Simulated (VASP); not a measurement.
# Al3Pd (Pm-3m) in VASP: settings compared

The runs below take Al3Pd through relaxation of cell and atoms, single point, with RPBE, PBE+D3(BJ).

Program: VASP 6.6.1. These are calculated values, not measurements. Logs are shortened: lines on timing, memory, paths and dates and some standing lists are left out, and cuts for length are marked.

### Step 1. The cell of the first run

The structure is cubic, space group Pm-3m (No. 221). Conventional cell: a = 3.947 Å, b = 3.947 Å, c = 3.947 Å, α = 90.00°, β = 90.00°, γ = 90.00°. Within 3.7 Å of Al (site symmetry 4/mmm) lie 8 Al at 2.79 Å and 4 Pd at 2.79 Å. Within 3.7 Å of Pd (site symmetry m-3m) lie 12 Al at 2.79 Å.

### Step 2. Relaxation of cell and atoms, RPBE

File INCAR:

```
SYSTEM = Al3Pd
ALGO     = Normal         ! electronic algorithm
EDIFF    = 1E-7           ! SCF threshold, eV
EDIFFG   = -0.1           ! ionic threshold
ENCUT    = 500            ! plane-wave cutoff, eV
GGA      = RP             ! functional
GGA_COMPAT= .False.      
IBRION   = 2              ! ionic algorithm
ISIF     = 3              ! what is computed and relaxed
ISMEAR   = 0              ! smearing method
LASPH    = .True.         ! aspherical terms in the spheres
LCHARG   = .False.        ! write CHGCAR
LREAL    = .False.        ! projectors in reciprocal space
LWAVE    = .False.        ! write WAVECAR
NELM     = 120            ! most SCF steps
NELMIN   = 4            
NSW      = 80             ! ionic steps
PREC     = Accurate       ! precision mode
SIGMA    = 0.3            ! smearing width, eV
```

File KPOINTS:

```
k-points
0
Gamma
  4 4 4
  0 0 0
```

File POSCAR:

```
Al3Pd
1.0
    3.9469100000      0.0000000000      0.0000000000
    0.0000000000      3.9469100000      0.0000000000
    0.0000000000      0.0000000000      3.9469100000
Al Pd
3 1
Direct
    0.0000000000      0.5000000000      0.5000000000
    0.5000000000      0.0000000000      0.5000000000
    0.5000000000      0.5000000000      0.0000000000
    0.0000000000      0.0000000000      0.0000000000
```

Potentials or basis: VASP PAW PBE potentials, release 64 (Al, Pd).

Run with:

```bash
$ cat potpaw_PBE.64/Al/POTCAR potpaw_PBE.64/Pd/POTCAR > POTCAR
$ mpirun -np 1 vasp_std > vasp.out
```

OUTCAR:

```text
SYSTEM = Al3Pd
   EDIFF = 1E-7
   EDIFFG = -0.1
   ENCUT = 500
   GGA = RP
   IBRION = 2
   ISIF = 3
   ISMEAR = 0
   LASPH = .True.
   LREAL = .False.
   NELM = 120
   NELMIN = 4
   NSW = 80
   PREC = Accurate

 ion  position               nearest neighbor table
   1  0.000  0.500  0.500-   2 2.79   3 2.79   4 2.79   3 2.79   4 2.79   2 2.79   4 2.79   4 2.79
                             2 2.79   3 2.79   3 2.79   2 2.79
   2  0.500  0.000  0.500-   1 2.79   3 2.79   4 2.79   3 2.79   4 2.79   1 2.79   3 2.79   3 2.79
                             1 2.79   4 2.79   4 2.79   1 2.79
   3  0.500  0.500  0.000-   1 2.79   2 2.79   4 2.79   1 2.79   2 2.79   2 2.79   4 2.79   2 2.79
                             1 2.79   4 2.79   1 2.79   4 2.79
   4  0.000  0.000  0.000-   1 2.79   2 2.79   3 2.79   1 2.79   2 2.79   1 2.79   3 2.79   1 2.79
                             2 2.79   3 2.79   2 2.79   3 2.79

  LATTYP: Found a simple cubic cell.
 ALAT       =     3.9469100000

  Lattice vectors:

 A1 = (   3.9469100000,   0.0000000000,   0.0000000000)
 A2 = (   0.0000000000,   3.9469100000,   0.0000000000)
 A3 = (   0.0000000000,   0.0000000000,   3.9469100000)

Analysis of symmetry for initial positions (statically):
=====================================================================
 Subroutine PRICEL returns:
 Original cell was already a primitive cell.

 Routine SETGRP: Setting up the symmetry group for a
 simple cubic supercell.

 Subroutine GETGRP returns: Found 48 space group operations
 (whereof 48 operations were pure point group operations)
 out of a pool of 48 trial point group operations.

The static configuration has the point symmetry O_h .

Analysis of symmetry for dynamics (positions and initial velocities):
=====================================================================
 Subroutine PRICEL returns:
 Original cell was already a primitive cell.

 Routine SETGRP: Setting up the symmetry group for a
 simple cubic supercell.

 Subroutine GETGRP returns: Found 48 space group operations
 (whereof 48 operations were pure point group operations)
 out of a pool of 48 trial point group operations.

The dynamic configuration has the point symmetry O_h .

 Subroutine INISYM returns: Found 48 space group operations
 (whereof 48 operations are pure point group operations),
 and found     1 'primitive' translations

----------------------------------------------------------------------------------------

                                     Primitive cell

  volume of cell :      61.4854

  direct lattice vectors                    reciprocal lattice vectors
     3.946910000  0.000000000  0.000000000     0.253362757  0.000000000  0.000000000
     0.000000000  3.946910000  0.000000000     0.000000000  0.253362757  0.000000000
     0.000000000  0.000000000  3.946910000     0.000000000  0.000000000  0.253362757

  length of vectors
     3.946910000  3.946910000  3.946910000     0.253362757  0.253362757  0.253362757

  position of ions in fractional coordinates (direct lattice)
     0.000000000  0.500000000  0.500000000
     0.500000000  0.000000000  0.500000000
     0.500000000  0.500000000  0.000000000
     0.000000000  0.000000000  0.000000000

  ion indices of the primitive-cell ions
   primitive index   ion index
                 1           1
                 2           2
                 3           3
                 4           4

----------------------------------------------------------------------------------------

 KPOINTS: k-points

Automatic generation of k-mesh.
 Grid dimensions read from file:
 generate k-points for:    4    4    4

 Generating k-lattice:

  Cartesian coordinates                     Fractional coordinates (reciprocal lattice)
     0.063340689  0.000000000  0.000000000     0.250000000  0.000000000  0.000000000
     0.000000000  0.063340689  0.000000000     0.000000000  0.250000000  0.000000000
     0.000000000  0.000000000  0.063340689     0.000000000  0.000000000  0.250000000

  Length of vectors
     0.063340689  0.063340689  0.063340689

  Shift w.r.t. Gamma in fractional coordinates (k-lattice)
     0.000000000  0.000000000  0.000000000

 Subroutine IBZKPT returns following result:
 ===========================================

 Found     10 irreducible k-points:

 Following reciprocal coordinates:
            Coordinates               Weight
  0.000000  0.000000  0.000000      1.000000
  0.250000  0.000000  0.000000      6.000000
  0.500000  0.000000  0.000000      3.000000
  0.250000  0.250000  0.000000     12.000000
  0.500000  0.250000  0.000000     12.000000
  0.500000  0.500000  0.000000      3.000000
  0.250000  0.250000  0.250000      8.000000
  0.500000  0.250000  0.250000     12.000000
  0.500000  0.500000  0.250000      6.000000
  0.500000  0.500000  0.500000      1.000000
   k-points           NKPTS =     10   k-points in BZ     NKDIM =     10   number of bands    NBANDS=     13
   number of dos      NEDOS =    301   number of ions     NIONS =      4
   total plane-waves  NPLWV =  27000
   dimension x,y,z NGX =    30 NGY =   30 NGZ =   30
   dimension x,y,z NGXF=    60 NGYF=   60 NGZF=   60
   ions per type =               3   1
   NGX,Y,Z   is equivalent  to a cutoff of  12.64, 12.64, 12.64 a.u.
   NGXF,Y,Z  is equivalent  to a cutoff of  25.27, 25.27, 25.27 a.u.
 SYSTEM =  Al3Pd
   PREC   = accura    normal or accurate (medium, high low for compatibility)
   ISTART =      0    job   : 0-new  1-cont  2-samecut
   ICHARG =      2    charge: 1-file 2-atom 10-const
   ISPIN  =      1    spin polarized calculation?
   LNONCOLLINEAR =      F non collinear calculations
   LSORBIT =      F    spin-orbit coupling
   LASPH  =      T    aspherical Exc in radial PAW
   ENCUT  =  500.0 eV  36.75 Ry    6.06 a.u.   7.20  7.20  7.20*2*pi/ulx,y,z
   NELM   =    120;   NELMIN=  4; NELMDL= -5     # of ELM steps
   EDIFF  = 0.1E-06   stopping-criterion for ELM
   LREAL  =      F    real-space projection
   EDIFFG = -.1E+00   stopping-criterion for IOM
   NSW    =     80    number of steps for IOM
   IBRION =      2    ionic relax: 0-MD 1-quasi-New 2-CG
   NFREE  =      1    steps in history (QN), initial steepest desc. (CG)
   ISIF   =      3    stress and relaxation
   ISYM   =      2    0-nonsym 1-usesym 2-fastsym
   POTIM  = 0.5000    time-step for ionic-motion
   TEBEG  =    0.0;   TEEND  =   0.0 temperature during run
   PSTRESS=    0.0 pullay stress
   NELECT =      19.0000    total number of electrons
   NUPDOWN=      -1.0000    fix difference up-down
   EMIN   =  10.00;   EMAX   =-10.00  energy-range for DOS
   EFERMI =   0.00;   METHOD = LEGACY
   ISMEAR =     0;   SIGMA  =   0.30  broadening in eV -4-tet -1-fermi 0-gaus
   EFERMI_NEDOS =   21; number of points for ismear=-14 and -15
   IALGO  =     38    algorithm
   IMIX   =      4    mixing-type and parameters
     AMIX     =   0.40;   BMIX     =  1.00
     AMIX_MAG =   1.60;   BMIX_MAG =  1.00
  volume/ion in A,a.u.               =      15.37       103.73
  Fermi-wavevector in a.u.,A,eV,Ry     =   1.106799  2.091547 16.667195  1.225004
  Thomas-Fermi vector in A             =   2.243305
   LORBIT       =      0    0 simple, 1 ext, 2 COOP (PROOUT), +10 PAW based schemes
   GGA     = RP    functional components
   LHFCALC =     F    Hartree Fock is set to
   AEXX    =    0.0000 exact exchange contribution
   IVDW    =     0    specifies the selected vdW correction
   LEPSILON=     F    determine dielectric tensor
   LRPA    =     F    only Hartree local field effects (RPA)
 conjugate gradient relaxation of ions
 non-spin polarized calculation
 Gauss-broadening in eV      SIGMA  =   0.30
  energy-cutoff  :      500.00
  volume of cell :       61.49
 maximum number of plane-waves:      1596
 NGX is ok and might be reduce to    30

--------------------------------------- Ionic step        1  -------------------------------------------

 number of electron      19.0000003 magnetization

 Free energy of the ion-electron system (eV)
  ---------------------------------------------------
  ext. energy  EPLUGINS =         0.00000000
  ---------------------------------------------------
  free energy    TOTEN  =       -16.55677913 eV

  energy without entropy =      -16.51953387  energy(sigma->0) =      -16.53815650

------------------------ aborting loop because EDIFF is reached ----------------------------------------

  FORCE on cell =-STRESS in cart. coord.  units (eV):
  Direction    XX          YY          ZZ          XY          YZ          ZX
  --------------------------------------------------------------------------------------
  -------------------------------------------------------------------------------------
  Total        1.3765113      1.3765113      1.3765113      0.0000000      0.0000000     -0.0000000
  in kB       35.8689534     35.8689534     35.8689534      0.0000000      0.0000000     -0.0000000
  external PRESSURE =      35.8689534 kB  Pullay stress =       0.0000000 kB
[... 61 lines left out ...]
  energy  without entropy=      -16.5308155313  energy(sigma->0) =      -16.55090944

--------------------------------------- Ionic step        3  -------------------------------------------

 number of electron      18.9999992 magnetization

 Free energy of the ion-electron system (eV)
  ---------------------------------------------------
  ext. energy  EPLUGINS =         0.00000000
  ---------------------------------------------------
  free energy    TOTEN  =       -16.57792967 eV

  energy without entropy =      -16.53878374  energy(sigma->0) =      -16.55835670

 E-fermi :   9.3740     XC(G=0): -10.8620

 val. band max:        9.1454190735   @ k =   0.0000   0.0000   0.0000
 cond. band min:       9.5732616212   @ k =   0.5000   0.0000   0.0000
 fundamental gap:      0.4278425477
 Fermi energy:         9.3739833520

 k-point     1 :       0.0000    0.0000    0.0000
  band No.  band energies     occupation
      1      -1.8238      2.00000
      2       4.1694      2.00000
      3       4.1694      2.00000
      4       5.5010      2.00000
      5       5.5010      2.00000
      6       5.5010      2.00000
      7       6.7667      2.00000
      8       6.7667      2.00000
      9       6.7667      2.00000
     10       9.1454      1.71873
     11      10.6943      0.00000
     12      10.6943      0.00000
     13      14.7414      0.00000
[... 173 lines left out ...]
  FREE ENERGIE OF THE ION-ELECTRON SYSTEM (eV)
  ---------------------------------------------------
  free  energy   TOTEN  =       -16.5779296674 eV

  energy  without entropy=      -16.5387837356  energy(sigma->0) =      -16.55835670

 reached required accuracy - stopping structural energy minimisation
```

Run time: 26 s. Hardware: 1 thread of Intel Xeon 8481C, shared host; peak memory 0.17 GiB.

Results:

* Free energy: -16.5779 eV
* Relaxed volume: 15.86 Å³/atom
* Relaxed cell: a = 3.988 Å, b = 3.988 Å, c = 3.988 Å, α = 90.00°, β = 90.00°, γ = 90.00°
* Space group after relaxing (to 0.1 Å): Pm-3m (No. 221)
* Energy gained by relaxing: 5.3 meV/atom
* Ionic steps: 3
* Pressure after relaxing: 0.0 GPa

The path:
```
step  energy change (eV)  largest force (eV/Å)  pressure (GPa)  volume (Å³)
   1              0.0000                0.0000            3.59        61.49
   2             -0.0142                0.0000           -1.87        64.60
   3             -0.0212                0.0000            0.01        63.43
```

Final structure:
```xyz
4
Lattice="3.9881 0.0000 0.0000 0.0000 3.9881 0.0000 0.0000 0.0000 3.9881" Properties=species:S:1:pos:R:3 pbc="T T T"
Al    0.0000    1.9941    1.9941
Al    1.9941    0.0000    1.9941
Al    1.9941    1.9941    0.0000
Pd    0.0000    0.0000    0.0000
```

Levels at points of the mesh, in eV from the Fermi level:
| k point | band 5 | band 6 | band 7 | band 8 | band 9 | band 10 | band 11 | band 12 | band 13 |
| --- | --- | --- | --- | --- | --- | --- | --- | --- | --- |
| (0.00, 0.00, 0.00) | -3.87 | -3.87 | -2.61 | -2.61 | -2.61 | -0.23 | 1.32 | 1.32 | 5.37 |
| (0.50, 0.00, 0.00) | -4.66 | -3.80 | -3.36 | 0.20 | 0.20 | 0.58 | 0.75 | 0.75 | 0.96 |
| (0.50, 0.50, 0.00) | -4.38 | -4.38 | -3.40 | -3.03 | -2.79 | 0.74 | 3.16 | 3.16 | 3.57 |
| (0.50, 0.50, 0.50) | -3.97 | -3.97 | -3.97 | -3.38 | -3.38 | -1.49 | -1.03 | -1.03 | -1.03 |

Caveat: the k points lie up to 0.39 Å⁻¹ apart in the final cell; the highest band isn't always empty, so the run may have too few bands; so wide a smearing shifts energies and pressures; the PAW data sets were made with another functional, which shifts forces and pressure a little.

### Step 3. Single point, PBE+D3(BJ)

This run uses another cell than the first one, of 14.95 Å³/atom.

File INCAR:

```
SYSTEM = Al3Pd
PREC = Accurate
ENCUT = 500
EDIFF = 1E-6
ISMEAR = 0
SIGMA = 0.3
LREAL = .FALSE.
LASPH = .TRUE.
NELM = 120
ALGO = Normal
ISIF = 2
LWAVE = .FALSE.
LCHARG = .TRUE.
GGA = PE
IVDW = 12
LELF = .TRUE.
LVHAR = .TRUE.
NBANDS = 18
GGA_COMPAT = .FALSE.
```

File KPOINTS:

```
Automatic mesh
0
G
  4 4 4
  0 0 0
```

File POSCAR:

```
Al3Pd
1.0
    3.9105971548      0.0000000000      0.0000000000
    0.0000000000      3.9105971548      0.0000000000
    0.0000000000      0.0000000000      3.9105971548
Al Pd
3 1
Direct
    0.0000000000      0.5000000000      0.5000000000
    0.5000000000      0.0000000000      0.5000000000
    0.5000000000      0.5000000000      0.0000000000
    0.0000000000      0.0000000000      0.0000000000
```

Potentials or basis: VASP PAW PBE potentials, release 64 (Al, Pd).

Run with:

```bash
$ cat potpaw_PBE.64/Al/POTCAR potpaw_PBE.64/Pd/POTCAR > POTCAR
$ mpirun -np 1 vasp_std > vasp.out
```

OUTCAR:

```text
SYSTEM = Al3Pd
   PREC = Accurate
   ENCUT = 500
   EDIFF = 1E-6
   ISMEAR = 0
   LREAL = .FALSE.
   LASPH = .TRUE.
   NELM = 120
   ISIF = 2
   GGA = PE
   IVDW = 12
 IVDW          = 12

 ion  position               nearest neighbor table
   1  0.000  0.500  0.500-   2 2.77   3 2.77   4 2.77   3 2.77   4 2.77   2 2.77   4 2.77   4 2.77
                             2 2.77   3 2.77   3 2.77   2 2.77
   2  0.500  0.000  0.500-   1 2.77   3 2.77   4 2.77   3 2.77   4 2.77   1 2.77   3 2.77   3 2.77
                             1 2.77   4 2.77   4 2.77   1 2.77
   3  0.500  0.500  0.000-   1 2.77   2 2.77   4 2.77   1 2.77   2 2.77   2 2.77   4 2.77   2 2.77
                             1 2.77   4 2.77   1 2.77   4 2.77
   4  0.000  0.000  0.000-   1 2.77   2 2.77   3 2.77   1 2.77   2 2.77   1 2.77   3 2.77   1 2.77
                             2 2.77   3 2.77   2 2.77   3 2.77

  LATTYP: Found a simple cubic cell.
 ALAT       =     3.9105971548

  Lattice vectors:

 A1 = (   3.9105971548,   0.0000000000,   0.0000000000)
 A2 = (   0.0000000000,   3.9105971548,   0.0000000000)
 A3 = (   0.0000000000,   0.0000000000,   3.9105971548)

Analysis of symmetry for initial positions (statically):
=====================================================================
 Subroutine PRICEL returns:
[... 167 lines left out ...]

 k-point     1 :       0.0000    0.0000    0.0000
  band No.  band energies     occupation
      1      -1.6236      2.00000
      2       4.4723      2.00000
      3       4.4723      2.00000
      4       5.8849      2.00000
      5       5.8849      2.00000
      6       5.8849      2.00000
[... 187 lines left out ...]
      5       5.8366      2.00000
      6       5.8366      2.00000
[... 10 lines left out ...]
     17      21.9154      0.00000
     18      21.9223      0.00000

------------------------ aborting loop because EDIFF is reached ----------------------------------------

 Edisp (eV)   -1.73834

 E8    (eV) :    -0.7754

  FORCE on cell =-STRESS in cart. coord.  units (eV):
  Direction    XX          YY          ZZ          XY          YZ          ZX
  --------------------------------------------------------------------------------------
  -------------------------------------------------------------------------------------
  Total      -0.00785    -0.00785    -0.00785    -0.00000     0.00000    -0.00000
  in kB      -0.21023    -0.21023    -0.21023    -0.00000     0.00000    -0.00000
  external pressure =       -0.21 kB  Pullay stress =        0.00 kB

 VOLUME and BASIS-vectors are now :
 -----------------------------------------------------------------------------
  energy-cutoff  :      500.00
  volume of cell :       59.80
      direct lattice vectors                 reciprocal lattice vectors
     3.910597155  0.000000000  0.000000000     0.255715422  0.000000000  0.000000000
     0.000000000  3.910597155  0.000000000     0.000000000  0.255715422  0.000000000
     0.000000000  0.000000000  3.910597155     0.000000000  0.000000000  0.255715422

 POSITION                                       TOTAL-FORCE (eV/Angst)
 -----------------------------------------------------------------------------------
      0.00000      1.95530      1.95530         0.000000      0.000000      0.000000
      1.95530      0.00000      1.95530         0.000000      0.000000      0.000000
      1.95530      1.95530      0.00000         0.000000      0.000000      0.000000
      0.00000      0.00000      0.00000         0.000000      0.000000      0.000000
 -----------------------------------------------------------------------------------
    total drift:                               -0.000000     -0.000000      0.000000

  FREE ENERGIE OF THE ION-ELECTRON SYSTEM (eV)
  ---------------------------------------------------
  free  energy   TOTEN  =       -19.6092074544 eV

  energy  without entropy=      -19.5733218340  energy(sigma->0) =      -19.59126464
```

stdout:

```text
POSCAR found type information on POSCAR AlPd
 POSCAR found :  2 types and       4 ions
 scaLAPACK will be used
 LDA part: xc-table for (Slater+PW92), standard interpolation
 POSCAR, INCAR and KPOINTS ok, starting setup
 FFT: planning ... GRIDC
 FFT: planning ... GRID_SOFT
 FFT: planning ... GRID
 WAVECAR not read
 entering main loop
```

It took 7.3 s on 1 thread of Intel Xeon 8481C, shared host; peak memory 0.18 GiB.

What came out:

* Free energy: -19.6092 eV
* Pressure: 0.0 GPa
* Band gap on the k mesh: zero (an odd number of electrons rules out a gap without spin polarisation)
* Dispersion energy per atom: -0.435 eV

Caveat: the k points lie up to 0.40 Å⁻¹ apart, too coarse for converged energies and pressures of a metal; so wide a smearing shifts energies and pressures.

(Continued in part 2 of 2.)

The gap in the log of VASP goes by the Fermi energy; the results here count the filled bands.

A second look at the settings:

The output of one of the VASP runs behind these results (step 2: Al3Pd, RPBE, 4×4×4 mesh) holds a warning:

```
Your highest band is occupied at some k-points! Unless you are
performing a calculation for an insulator or semiconductor, without
unoccupied bands, you have included TOO FEW BANDS!! Please increase
the parameter NBANDS in file INCAR to ensure that the highest band
is unoccupied at all k-points. It is always recommended to include
a few unoccupied bands to accelerate the convergence of
molecular-dynamics runs (even for insulators or semiconductors),
since the presence of unoccupied bands improves wavefunction
prediction and helps to suppress 'band-crossings'.
```

With 13 bands the highest one wasn't always empty. A run without an empty band can't tell whether further states should be occupied, and if they should, its results are off.

The run was repeated with this line in the INCAR, all else as before:

```
NBANDS = 19
```

The warning no longer appears.

|  | first run | second run |
| --- | --- | --- |
| energy per atom, σ → 0 (eV) | -4.1396 | -4.1396 |
| relaxed volume per atom (Å³) | 15.86 | 15.86 |
| relaxed length of the first cell vector (Å) | 3.988 | 3.988 |

Here the values hardly move, which could only be known by checking.

Both runs used VASP 6.6.1, the later one in a build with local bug fixes. The second took 17 s on one core of an Intel Xeon 6975P-C, on a shared host.
